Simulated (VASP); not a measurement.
# ZrS2: structure and properties in VASP

Aim: relax ZrS2 with LDA, compute its properties on that cell and hold them against experiment. The steps: relaxing cell and atoms (LDA), second relaxation, density, ELF and potential (LDA), band structure (LDA), density of states (LDA), zone-centre phonons (LDA), volume scan with LDA and fit for LDA. The start is a computed cell from the Materials Project.

Calculated with VASP 6.6.1; LDA; plane waves and PAW (Zr_sv, S).

The experiments to compare with:

“High temperature equilibrium of 3D and 2D chalcogenide perovskites” (2022, arxiv:2212.01429) quotes from earlier work for ZrS2, trigonal layered 1T (bulk crystal): lattice constant a 3.663 Å [Literature value quoted for comparison; measurement temperature not given]; lattice constant c 5.821 Å [Literature value quoted for comparison; measurement temperature not given].

For ZrS2, 1T octahedral layered (bulk crystal), “Stress-Tuned Optical Transitions in Layered 1T-MX2 (M= Hf, Zr, Sn; X= S, Se) Crystals” (2022, arxiv:2210.12074) quotes earlier work: band gap (fundamental indirect gap, quoted from earlier experiment) 1.68 eV [Literature value; other experiments cited in the same table give 1.70 and 1.78 eV.].

For ZrS2, 1T trigonal (phase I) (commercial powder at ambient conditions), “Deviatoric stress-induced metallization, layer reconstruction and collapse of van der Waals bonded zirconium disulfide” (2024, pmc:11193816) gives, by Raman scattering, 532 nm: Raman mode (Eg in-plane) 248.8 cm⁻¹; Raman mode (A1g out-of-plane) 332.7 cm⁻¹ [Overlaps with a broad neighbouring peak at 312.7 cm-1].

This is a report of a sequence of runs, with most program output left out.

## Step 1: The structure

Before any relaxation, the start is as follows. It takes space group P-3m1 (No. 164, trigonal). Conventional cell: a = 3.691 Å, b = 3.691 Å, c = 6.041 Å, α = 90.00°, β = 90.00°, γ = 120.00°. Nearest to Zr lie 6 S at 2.57 Å. S has 3 Zr at 2.57 Å nearest. Farther neighbours and most contacts between anions are not listed.

## Step 2: Relaxing cell and atoms (LDA)

The start need not lie at this functional's minimum. ISIF = 3 frees volume, shape and positions, and EDIFFG sets the threshold on forces and stress at which the search stops. LDA, the lowest rung, knows the local density alone.

Input file INCAR:

```
SYSTEM = ZrS2
PREC = Accurate
ENCUT = 400
EDIFF = 1E-06
NELM = 100
ISMEAR = 0
SIGMA = 0.05
LREAL = .FALSE.
ALGO = Normal
GGA = CA
NBANDS = 18
LORBIT = 11
LWAVE = .FALSE.
LCHARG = .FALSE.
KPAR = 2
IBRION = 2
NSW = 60
ISIF = 3
EDIFFG = -0.01
```

Input file POSCAR:

```
ZrS2
1.0
    3.6913825498      0.0000000000      0.0000000000
   -1.8456912749      3.1968310632      0.0000000000
    0.0000000000      0.0000000000      6.0410770100
Zr S
1 2
Direct
    0.0000000000      0.0000000000      0.0000000000
    0.6666666700      0.3333333300      0.7620900300
    0.3333333300      0.6666666700      0.2379099700
```

Input file KPOINTS:

```
Automatic mesh
0
Gamma
7 7 4
0 0 0
```

Potentials, in the order of the species: Zr_sv and S (LDA family, release 64).

On the command line:

```
$ mpirun -np 2 vasp_std
```

Elapsed: 88 s, on 2 MPI ranks of Intel Xeon Platinum 8488C (Sapphire Rapids), shared host; peak memory 0.28 GiB.

The gap is read at the computed k points alone, so it is an upper bound if they miss the band edges. The bonds form layers, held to each other by dispersion, which LDA lacks; its overbinding stands in for it by accident. After so large a change of volume the plane waves of the start cell no longer fit, so the final stress carries a basis-set error. The run keeps the 12 symmetry operations of its start, so it cannot find a distortion of lower symmetry.

Step by step:

```csv
step,energy less that of the first step (eV),largest force (eV/Å),pressure (GPa),volume (Å³)
1,0.0000,0.2821,-4.51,71.29
2,0.0287,1.0900,6.43,64.61
3,-0.0485,0.2806,-0.19,68.23
4,-0.0485,0.2931,-0.09,68.17
5,-0.0553,0.2134,-0.11,67.74
6,-0.0600,0.0633,-0.15,66.96
7,-0.0657,0.0580,-0.14,66.38
8,-0.0797,0.0415,-0.03,64.65
9,-0.0730,0.0384,0.91,61.17
10,-0.0840,0.0568,0.33,63.49
11,-0.0844,0.0448,0.43,63.01
12,-0.0753,0.2871,-2.09,63.99
13,-0.0847,0.0068,0.03,63.16
```

```
conventional cell, symmetrised  before  after   change
                         a (Å)   3.691  3.597   -2.6 %
                         b (Å)   3.691  3.597   -2.6 %
                         c (Å)   6.041  5.638   -6.7 %
              volume (Å³/atom)   23.76  21.05  -11.4 %
```

The atoms that moved most (Å, as changes of fractional coordinates times the final cell):

```
atom     dx     dy      dz  length
  S3  0.000  0.000   0.111   0.111
  S2  0.000  0.000  -0.111   0.111
```

Final coordinates:

```
Zr S
1.0
     3.59660    0.00000    0.00000
    -1.79830    3.11475    0.00000
     0.00000    0.00000    5.63811
Zr S
1 2
Direct
  0.00000 0.00000 0.00000
  0.66667 0.33333 0.74241
  0.33333 0.66667 0.25759
```

This step gave:

```yaml
electrons: 24
bands: 18
irreducible_k_points: 28
symmetry_operations: 12
free_energy_toten: -23.40 eV
fermi_energy: 5.854 eV
pressure: 0.02690 GPa
metallic: no
valence_top_at_k: 0, 0, 0
conduction_bottom_at_k: 0.4286, 0, 0.5
least_direct_gap_at_k: 0, 0, 0
scf_cycles_over_all_ionic_steps: 106
gap_on_the_k_mesh: 0.5135 eV
least_direct_gap_on_the_k_mesh: 1.273 eV
```

It ends with a largest force of 0.007 eV/Å and a pressure of 0.03 GPa.

## Step 3: Second relaxation

The basis stayed that of the start cell while the cell moved. A rerun from the cell reached resets it; the error of the finite cutoff stays.

INCAR is that of step 2.

Input file POSCAR:

```
ZrS2
1.0
    3.5966048044      0.0000000000      0.0000000000
   -1.7983024022      3.1147511279      0.0000000000
    0.0000000000      0.0000000000      5.6381055781
Zr S
1 2
Direct
    0.0000000000      0.0000000000      0.0000000000
    0.6666666700      0.3333333300      0.7424126878
    0.3333333300      0.6666666700      0.2575873122
```

KPOINTS is that of step 2.

On the command line:

```
$ mpirun -np 2 vasp_std
```

Wall time 17 s (2 MPI ranks); peak memory 0.27 GiB.

Little changed from the start: no atom moved by 0.005 Å and no cell edge by 0.1 %.

This step gave:

```yaml
free_energy_toten: -23.39 eV
fermi_energy: 5.857 eV
pressure: -0.003628 GPa
scf_cycles_over_all_ionic_steps: 14
gap_on_the_k_mesh: 0.5136 eV
```

It ends with a largest force of 0.006 eV/Å and a pressure of 0.00 GPa. The volume moved by under 0.01 %: the run met its threshold at the first step.

## Step 4: Density, ELF and potential (LDA)

A single point on the relaxed cell gives a clean self-consistent state, with density, ELF and potential written out.

INCAR: that of step 3 with these lines changed.

```diff
@@ -13,7 +13,5 @@
 LWAVE = .FALSE.
-LCHARG = .FALSE.
-KPAR = 2
-IBRION = 2
-NSW = 60
-ISIF = 3
-EDIFFG = -0.01
+LCHARG = .TRUE.
+ISIF = 2
+LELF = .TRUE.
+LVHAR = .TRUE.
```

POSCAR is that of step 3.

KPOINTS is that of step 3.

On the command line:

```
$ mpirun -np 2 vasp_std
```

Wall time 19 s (2 MPI ranks); peak memory 0.23 GiB; 27 s of CPU time.

Numbers from this step:

| Item | Value |
| --- | --- |
| SCF cycles | 14 |

Valence electrons inside each PAW sphere by angular momentum. Sphere charges, by row:

| atom | s (e) | p (e) | d (e) | tot (e) |
| --- | --- | --- | --- | --- |
| Zr1 | 2.181 | 6.031 | 1.524 | 9.735 |
| S2 | 1.346 | 2.404 | 0 | 3.75 |
| S3 | 1.346 | 2.404 | 0 | 3.75 |

Valence density in the ac plane at fractional y = 0.000, with atoms of Zr within 0.2 Å of it. It is the smooth field of the valence electrons, not physical close to the nuclei.

Values in e/Å³, 21 rows by 14 columns, each cell a mean:
```
5.2 4.5 3.0 1.2 0.4 0.2 0.2 0.2 0.2 0.2 0.5 1.6 3.3 4.8
3.7 3.1 1.9 0.8 0.3 0.2 0.2 0.2 0.2 0.2 0.4 1.0 2.1 3.2
1.6 1.3 0.8 0.4 0.3 0.3 0.3 0.3 0.3 0.3 0.3 0.5 0.9 1.4
0.4 0.4 0.3 0.3 0.3 0.3 0.4 0.4 0.4 0.3 0.3 0.3 0.3 0.4
0.1 0.1 0.2 0.2 0.3 0.3 0.4 0.4 0.4 0.3 0.2 0.2 0.2 0.1
0.1 0.1 0.1 0.2 0.2 0.3 0.4 0.4 0.4 0.3 0.2 0.1 0.1 0.1
0.1 0.1 0.1 0.1 0.2 0.2 0.3 0.3 0.3 0.2 0.2 0.1 0.1 0.1
0.0 0.0 0.1 0.1 0.1 0.2 0.2 0.2 0.2 0.2 0.1 0.1 0.0 0.0
0.0 0.0 0.0 0.0 0.1 0.1 0.1 0.1 0.1 0.1 0.1 0.0 0.0 0.0
0.0 0.0 0.0 0.0 0.0 0.1 0.1 0.1 0.1 0.1 0.0 0.0 0.0 0.0
0.0 0.0 0.0 0.0 0.0 0.1 0.1 0.1 0.1 0.1 0.0 0.0 0.0 0.0
0.0 0.0 0.0 0.0 0.1 0.1 0.1 0.1 0.1 0.1 0.1 0.0 0.0 0.0
0.0 0.0 0.0 0.1 0.1 0.1 0.2 0.2 0.2 0.1 0.1 0.1 0.0 0.0
0.0 0.1 0.1 0.1 0.2 0.2 0.3 0.3 0.3 0.2 0.1 0.1 0.1 0.1
0.1 0.1 0.1 0.1 0.2 0.3 0.4 0.4 0.4 0.3 0.2 0.1 0.1 0.1
0.1 0.1 0.1 0.2 0.3 0.3 0.4 0.4 0.4 0.3 0.2 0.2 0.1 0.1
0.3 0.3 0.2 0.2 0.3 0.3 0.4 0.4 0.4 0.3 0.3 0.2 0.3 0.3
1.1 0.9 0.6 0.3 0.3 0.3 0.3 0.3 0.3 0.3 0.3 0.4 0.6 0.9
3.1 2.5 1.5 0.7 0.3 0.2 0.2 0.2 0.2 0.2 0.4 0.8 1.7 2.7
5.0 4.3 2.8 1.1 0.4 0.2 0.2 0.2 0.2 0.2 0.5 1.5 3.1 4.5
5.6 5.0 3.4 1.4 0.4 0.2 0.2 0.2 0.2 0.2 0.6 1.8 3.7 5.2
```
Columns run along a (3.6 Å), rows up along c (5.6 Å). Atoms in or near the plane, at fractional coordinates: Zr at (0.00, 0.00).

Electrostatic potential energy in the ac plane at fractional y = 0.000, with atoms of Zr within 0.2 Å of it. With pseudopotentials it is smooth inside the atoms' cores, unlike the true potential.

Values in eV, 21 rows by 14 columns, each cell a mean:
```
-65 -64 -56 -35 -12  -3   0   1   0  -3 -17 -41 -58 -65
-61 -57 -45 -25  -7  -2   1   1   0  -2 -10 -30 -47 -58
-42 -37 -26 -11  -3  -1   0   1   0  -1  -4 -14 -28 -39
-16 -13  -7  -3  -1   0  -1  -1  -1   0  -1  -4  -8 -14
 -3  -3  -1   0   0   0  -2  -2  -1   0   0   0  -2  -3
  1   1   2   2   2   0  -1  -2  -1   0   2   2   2   1
  3   3   4   3   3   2   0   0   0   2   3   3   4   3
  4   4   4   4   4   3   2   2   2   3   4   4   4   4
  5   5   5   5   5   4   4   4   4   4   5   5   5   5
  5   5   5   5   5   5   5   5   5   5   5   5   5   5
  5   5   5   5   5   5   5   5   5   5   5   5   5   5
  5   5   5   5   5   4   4   4   4   5   5   5   5   5
  5   5   5   5   4   4   3   3   3   4   4   5   5   5
  4   4   4   4   3   2   1   0   1   2   3   4   4   4
  2   2   2   3   2   0  -1  -1  -1   1   2   3   2   2
 -2  -1   0   1   1   0  -1  -2  -1   0   1   1   0  -1
-12  -9  -5  -2  -1  -1  -1  -1  -1   0  -1  -3  -6 -10
-34 -29 -19  -7  -2  -1   0   0   0  -1  -3 -10 -21 -31
-57 -52 -40 -21  -6  -1   1   1   0  -2  -8 -26 -43 -54
-65 -63 -54 -33 -11  -2   0   1   0  -3 -15 -39 -56 -64
-65 -65 -59 -39 -14  -3   0   1   0  -4 -19 -45 -61 -65
```
Columns run along a (3.6 Å; values clipped at the 3rd and 97th percentile), rows up along c (5.6 Å). Atoms in or near the plane, at fractional coordinates: Zr at (0.00, 0.00).

ELF in the ac plane at fractional y = 0.000, with atoms of Zr within 0.2 Å of it. It is the smooth field of the valence electrons, not physical close to the nuclei.

Ten even steps from '_' (0.01) to '@' (0.80), each cell a mean:
```
@@@@@@**::..::--::..--##@@@@
@@@@%%==::--++++==::::++@@@@
%%##++::--++##%%##++::--++##
::::..::++%%@@@@@@##==::..::
____..==##@@@@@@@@@@**--..__
____::++%%@@@@@@@@@@##==..__
____::==##%%@@@@@@%%**--..__
____..--++##%%%%##**++::..__
______..::--======--::..____
__________........__________
____________________________
________..::------::..______
____..::==**####**++==::____
____..==##%%@@@@@@%%**--..__
____::++%%@@@@@@@@@@##==..__
____..==##@@@@@@@@@@##--..__
......::**%%@@@@@@%%++::....
**++--::--**%%%%%%**--::==**
@@@@%%==::--++**++--::++%%@@
@@@@@@**::..----::..::##@@@@
%%@@@@##::..::::....--%%@@@@
```
Columns run along a (3.6 Å), rows up along c (5.6 Å). Atoms in or near the plane, at fractional coordinates: Zr at (0.00, 0.00).

In this run the pressure is 0.00 GPa, small enough to go on.

## Step 5: Band structure (LDA)

The mesh alone shows little of the dispersion and can miss band extrema, so KPOINTS_OPT adds a path through the symmetry points after the self-consistent cycle.

Input file INCAR:

```
SYSTEM = ZrS2
PREC = Accurate
ENCUT = 400
EDIFF = 1E-06
NELM = 100
ISMEAR = 0
SIGMA = 0.05
LREAL = .FALSE.
ALGO = Normal
GGA = CA
NBANDS = 25
LORBIT = 11
LWAVE = .FALSE.
LCHARG = .FALSE.
KPAR = 2
```

POSCAR is that of step 4.

KPOINTS is that of step 4.

Input file KPOINTS_OPT:

```
Line mode
16
Line-mode
Reciprocal
  0.00000000   0.00000000   0.00000000 GAMMA
  0.50000000   0.00000000   0.00000000 M

  0.50000000   0.00000000   0.00000000 M
  0.33333333   0.33333333   0.00000000 K

  0.33333333   0.33333333   0.00000000 K
  0.00000000   0.00000000   0.00000000 GAMMA

  0.00000000   0.00000000   0.00000000 GAMMA
  0.00000000   0.00000000   0.50000000 A

  0.00000000   0.00000000   0.50000000 A
  0.50000000   0.00000000   0.50000000 L

  0.50000000   0.00000000   0.50000000 L
  0.33333333   0.33333333   0.50000000 H

  0.33333333   0.33333333   0.50000000 H
  0.00000000   0.00000000   0.50000000 A

  0.50000000   0.00000000   0.50000000 L
  0.50000000   0.00000000   0.00000000 M

  0.33333333   0.33333333   0.00000000 K
  0.33333333   0.33333333   0.50000000 H
```

On the command line:

```
$ mpirun -np 2 vasp_std
```

It took 70 s on 2 MPI ranks; peak memory 0.33 GiB; 1.9 min of CPU time.

This step gave:

| Property | Result |
| --- | --- |
| SCF cycles | 13 |
| bands | 25 |
| Fermi energy | 5.854 eV |
| pressure | -0.004039 GPa |
| least gap on mesh and path | 0.4405 eV |
| least direct gap on mesh and path | 1.273 eV |
| conduction bottom at k | 0.5, 0, 0.5 |

The electronic bands at the labelled points (eV, zero at the valence-band top; v1 is the highest filled band, c1 the lowest empty one):

| point | v4 | v3 | v2 | v1 | c1 | c2 | c3 | c4 |
| --- | --- | --- | --- | --- | --- | --- | --- | --- |
| Γ | -3.11 | -0.25 | -0.25 | 0.00 | 1.27 | 1.27 | 1.96 | 4.62 |
| 0.53 of the way | -3.00 | -2.79 | -1.35 | -0.90 | 1.01 | 2.52 | 2.78 | 5.02 |
| M | -2.89 | -2.77 | -2.34 | -1.55 | 0.68 | 3.16 | 3.53 | 5.77 |
| 0.53 of the way | -2.81 | -2.67 | -2.45 | -1.83 | 1.61 | 3.04 | 3.17 | 4.93 |
| K | -3.88 | -2.45 | -2.45 | -1.63 | 1.98 | 3.04 | 3.04 | 4.85 |
| 0.47 of the way | -3.42 | -2.66 | -2.13 | -0.95 | 1.50 | 2.28 | 3.24 | 4.23 |
| Γ | -3.11 | -0.25 | -0.25 | 0.00 | 1.27 | 1.27 | 1.96 | 4.62 |
| 0.53 of the way | -3.07 | -1.21 | -0.39 | -0.39 | 1.24 | 1.24 | 2.32 | 4.95 |
| A | -3.04 | -2.40 | -0.49 | -0.49 | 1.21 | 1.21 | 2.43 | 5.25 |
| 0.47 of the way | -2.86 | -2.32 | -1.23 | -1.11 | 1.03 | 2.46 | 3.10 | 4.28 |
| L | -3.03 | -2.68 | -1.09 | -0.88 | 0.44 | 3.15 | 3.52 | 4.98 |
| 0.47 of the way | -2.89 | -2.67 | -1.91 | -1.28 | 1.11 | 3.03 | 3.17 | 4.75 |
| H | -3.36 | -2.54 | -2.10 | -2.10 | 2.13 | 2.54 | 2.54 | 5.68 |
| 0.47 of the way | -2.66 | -2.20 | -2.09 | -1.08 | 1.79 | 1.84 | 3.36 | 4.54 |
| A | -3.04 | -2.40 | -0.49 | -0.49 | 1.21 | 1.21 | 2.43 | 5.25 |
| jump to L | -3.03 | -2.68 | -1.09 | -0.88 | 0.44 | 3.15 | 3.52 | 4.98 |
| 0.47 of the way | -2.93 | -2.62 | -1.52 | -1.29 | 0.60 | 3.16 | 3.53 | 5.31 |
| M | -2.89 | -2.77 | -2.34 | -1.55 | 0.68 | 3.16 | 3.53 | 5.77 |
| jump to K | -3.88 | -2.45 | -2.45 | -1.63 | 1.98 | 3.04 | 3.04 | 4.85 |
| 0.47 of the way | -3.78 | -2.29 | -2.29 | -1.97 | 2.05 | 2.79 | 2.79 | 5.22 |
| H | -3.36 | -2.54 | -2.10 | -2.10 | 2.13 | 2.54 | 2.54 | 5.68 |

Of the projections kept (Zr, S), the largest for each band there; the rest of the weight can lie on other orbitals:

| point | v4 | v3 | v2 | v1 | c1 | c2 | c3 | c4 |
| --- | --- | --- | --- | --- | --- | --- | --- | --- |
| Γ | S 0.53 | S 0.98 | S 0.98 | S 0.99 | Zr 0.98 | Zr 0.98 | Zr 0.87 | Zr 0.62 |
| M | S 0.91 | S 0.57 | S 0.92 | S 0.94 | Zr 0.73 | Zr 1.00 | Zr 0.93 | Zr 0.88 |
| K | S 0.68 | S 0.74 | S 0.74 | S 0.91 | Zr 0.95 | Zr 0.75 | Zr 0.75 | Zr 0.86 |
| Γ | S 0.53 | S 0.98 | S 0.98 | S 0.99 | Zr 0.98 | Zr 0.98 | Zr 0.87 | Zr 0.62 |
| A | S 0.52 | S 0.99 | S 0.98 | S 0.98 | Zr 0.98 | Zr 0.98 | Zr 0.74 | Zr 0.60 |
| L | S 0.60 | S 0.65 | S 0.93 | S 0.95 | Zr 0.85 | Zr 1.00 | Zr 0.94 | Zr 0.75 |

The path lowers the gap by 0.07 eV against the mesh alone, so a band edge lies off the mesh.

The path shows an indirect gap of 0.44 eV (valence top at Γ, conduction bottom at L). The least direct gap is 1.27 eV.

## Step 6: Density of states (LDA)

A density of states needs more k-points than a total energy; ISMEAR = -5 takes tetrahedra, and LORBIT projects the states on the PAW spheres. The mesh is finer than in the run before.

INCAR: that of step 5 with these lines changed.

```diff
@@ -5,3 +5,3 @@
 NELM = 100
-ISMEAR = 0
+ISMEAR = -5
 SIGMA = 0.05
@@ -15 +15,2 @@
 KPAR = 2
+NEDOS = 2001
```

POSCAR is that of step 5.

Input file KPOINTS:

```
Automatic mesh
0
Gamma
11 11 6
0 0 0
```

On the command line:

```
$ mpirun -np 2 vasp_std
```

Elapsed: 48 s, on 2 MPI ranks; peak memory 0.37 GiB.

This step gave:

```
irreducible k-points           : 84
free energy (TOTEN)            : -23.40 eV
Fermi energy                   : 5.583 eV
pressure                       : -0.04911 GPa
conduction bottom at k         : 0.4545, 0, 0.5
gap on the k-mesh              : 0.4762 eV
least direct gap on the k-mesh : 1.278 eV
```

The density of states has structure finer than the step of the table below, so its rows give means over 1 eV, whole bins alone (the curve runs from -12.0 to 7.95 eV). Peaks (eV: height): total -11.6: 8.14, -2.9: 8.71, -2.6: 5.11, 3.4: 6.66; S p -4.2: 1.44, -2.9: 3.27, -2.6: 1.97, -1.7: 1.59; Zr d -2.9: 1.82, 3.1: 2.55, 3.4: 4.85, 4.8: 2.08; S s -11.6: 5.37, -11.4: 1.35.

States under -12.0 eV and over 8.0 eV are left out. The density of states by energy, zero at the valence-band top; means over each step; values in states/eV/cell:

```
energy (eV)  total      S p     Zr d      S s
        -11  0.353  0.00131  0.00214    0.236
        -10      0        0        0        0
         -9      0        0        0        0
         -8      0        0        0        0
         -7      0        0        0        0
         -6      0        0        0        0
         -5  0.672    0.209   0.0650  0.00587
         -4   2.72    0.923    0.297   0.0265
         -3   3.68     1.37    0.654   0.0402
         -2   2.83     1.22    0.294   0.0335
         -1   1.95    0.973    0.121   0.0131
          0  0.135   0.0762  0.00468   7.2e-4
          1   1.52    0.177    0.763   0.0120
          2   1.47    0.186    0.807  0.00533
          3   2.97    0.280     1.98  0.00999
          4  0.550   0.0641    0.259   0.0220
          5   2.39    0.339     1.16   0.0593
          6   1.30    0.129    0.537   0.0593
          7   1.59    0.134    0.173   0.0808
```

The gap on this mesh is 0.48 eV. In the top eV of the valence band the largest shares in the PAW spheres are S p 53 %. The rest lies in smaller channels or between the spheres.

## Step 7: Zone-centre phonons (LDA)

Zone-centre modes test whether the atoms sit at a minimum within this cell. IBRION = 8 takes the force constants from linear response, which needs tightly converged orbitals.

Input file INCAR:

```
SYSTEM = ZrS2
PREC = Accurate
ENCUT = 400
EDIFF = 1E-08
NELM = 100
ISMEAR = 0
SIGMA = 0.05
LREAL = .FALSE.
ALGO = Normal
GGA = CA
NBANDS = 18
LORBIT = 11
LWAVE = .FALSE.
LCHARG = .FALSE.
KPAR = 2
IBRION = 8
LEPSILON = .TRUE.
ISIF = 2
```

POSCAR is that of step 6.

Input file KPOINTS:

```
Automatic mesh
0
Gamma
7 7 4
0 0 0
```

On the command line:

```
$ mpirun -np 2 vasp_std
```

Wall time 6.6 min (2 MPI ranks); peak memory 0.54 GiB.

Energies printed during the response cycles are not total energies of the cell. The dielectric response converges more slowly with the mesh than energies do, so tensor and charges may still move on a finer one.

Numbers from this step:

- bands: 18
- irreducible k-points: 28
- pressure of the cell: -0.002362 GPa
- largest force of the cell: 0.005988 eV/Å
- Fermi energy: 5.855 eV
- conduction bottom at k: 0.4286, 0, 0.5
- gap on the k-mesh: 0.5134 eV
- least direct gap on the k-mesh: 1.273 eV

Electronic dielectric tensor with local fields:

```
15.35  0.00  0.00
 0.00 15.35  0.00
 0.00  0.00  7.70
```

Ionic part of the static dielectric tensor:

```
46.99  0.00  0.00
 0.00 46.99  0.00
 0.00  0.00  1.02
```

Born effective charge (e), principal values of the symmetric part by kind of site:

| atom | atoms with these values | low | middle | high | mean |
| --- | --- | --- | --- | --- | --- |
| Zr1 | 1 | 2.30 | 7.68 | 7.68 | 5.88 |
| S2 | 2 | -3.84 | -3.84 | -1.15 | -2.94 |

In full for S2:

```
-3.84  0.00  0.00
 0.00 -3.84  0.00
 0.00  0.00 -1.15
```

Infrared lines, with heights relative to the strongest:

| position (cm⁻¹) | lines merged | squared mode dipole, relative |
| --- | --- | --- |
| 160 | 2 | 100 |
| 255 | 2 | 0.0 |
| 322 | 1 | 0.0 |
| 327 | 1 | 4.5 |

Transverse limit, no LO-TO splitting. Modes at Γ, with each element's share of the kinetic energy:

| mode | frequency (cm⁻¹) | symmetry | IR | Zr % | S % |
| --- | --- | --- | --- | --- | --- |
| 1 | -1.3 | acoustic | 1.1e-4 | 58 | 42 |
| 2 | -1.3 | acoustic | 1.1e-4 | 58 | 42 |
| 3 | 0.0 | acoustic | 4.7e-9 | 59 | 41 |
| 4 | 160.4 | Eu | 1.6 | 42 | 58 |
| 5 | 160.4 | Eu | 1.6 | 42 | 58 |
| 6 | 255.2 | Eg | 0 | 0 | 100 |
| 7 | 255.2 | Eg | 0 | 0 | 100 |
| 8 | 321.6 | A1g | 0 | 0 | 100 |
| 9 | 326.6 | A2u | 0.14 | 41 | 59 |

Displacements in mode 4 (160.4 cm⁻¹), the largest set to 1:
```
Zr1  0.00 -0.72  0.00
S2   0.00  1.00  0.00
S3   0.00  1.00  0.00
```

Displacements in mode 8 (321.6 cm⁻¹), the largest set to 1:
```
Zr1  0.00  0.00  0.00
S2   0.00  0.00  1.00
S3   0.00  0.00 -1.00
```

The Born charges sum to zero; the printed set may have that rule imposed, so this is no test. By the characters of their eigenvectors the optical modes sort into (cm⁻¹) Raman active: Eg 255, A1g 322; infrared active: Eu 160, A2u 327. With a centre of inversion no mode is active in both.

## A fault in the set-up: too coarse a k mesh for the dielectric tensor

The dielectric tensor of the phonon run in step 7 comes from a 7×7×4 mesh. It converges far more slowly with the k mesh than the energy does, because the transitions with the least energy weigh most and often lie in a small part of the zone. VASP doesn't warn of that, so only denser meshes can show it.

The rerun has a denser mesh (without the modes, to save time). It turns LASPH on too, which matters little in the LDA. Changes to INCAR:

```diff
-IBRION = 8
+LASPH = .TRUE.
```

KPOINTS:

```
Automatic mesh
0
Gamma
21 21 12
0 0 0
```

VASP rounds the bands to 24 for these ranks. The runs of the test:

| run | k mesh | ε∞ xx | Born charge xx of the first Zr (e) | wall time |
| --- | --- | --- | --- | --- |
| first run | 7×7×4 | 15.347 | 7.678 | 6.6 min |
| the same again | 7×7×4 | 15.347 | 7.678 | 2.1 min |
| test | 11×11×6 | 13.549 | 7.124 | 2.7 min |
| test | 14×14×8 | 13.301 | 7.071 | 4.8 min |
| rerun | 21×21×12 | 13.227 | 7.059 | 14 min |

The last two rows agree within 0.074 in ε∞ and 0.013 e, so these results are converged in this setting to about that. The first run was on 2 MPI ranks of Intel Xeon Platinum 8488C (Sapphire Rapids), shared host. The new runs used another build of VASP 6.6.1, on 16 MPI ranks of AMD EPYC (Zen 4) in a virtual machine, shared host.

ε∞ xx goes from 15.347 to 13.227 (-13.8 %) and the Born charge xx of the first Zr goes from 7.678 to 7.059 e (-8.1 %). These values supersede the first ones. Other numbers and conclusions above still rest on the first settings, and may be off too.

(Part 1 of 2 ends here.)

[Lines on the potential files, build, host, timing and source positions are cut from VASP's logs without a mark.]

[Logs are printed without paths, hosts, clocks, repeated set-up lines and the standing remarks that a program may print on its own settings, such as how far it seeks lower states.]

[Hosts, paths, dates, database ids (printed as entryN), source tags and the programs' standing remarks are cut or masked in the printed files.]

[A measured line is paired with the nearest computed mode of its activity, which favours agreement.]

[In band tables of VASP the shares of atoms and orbitals are scaled to a sum of 1 inside the atoms' spheres.]
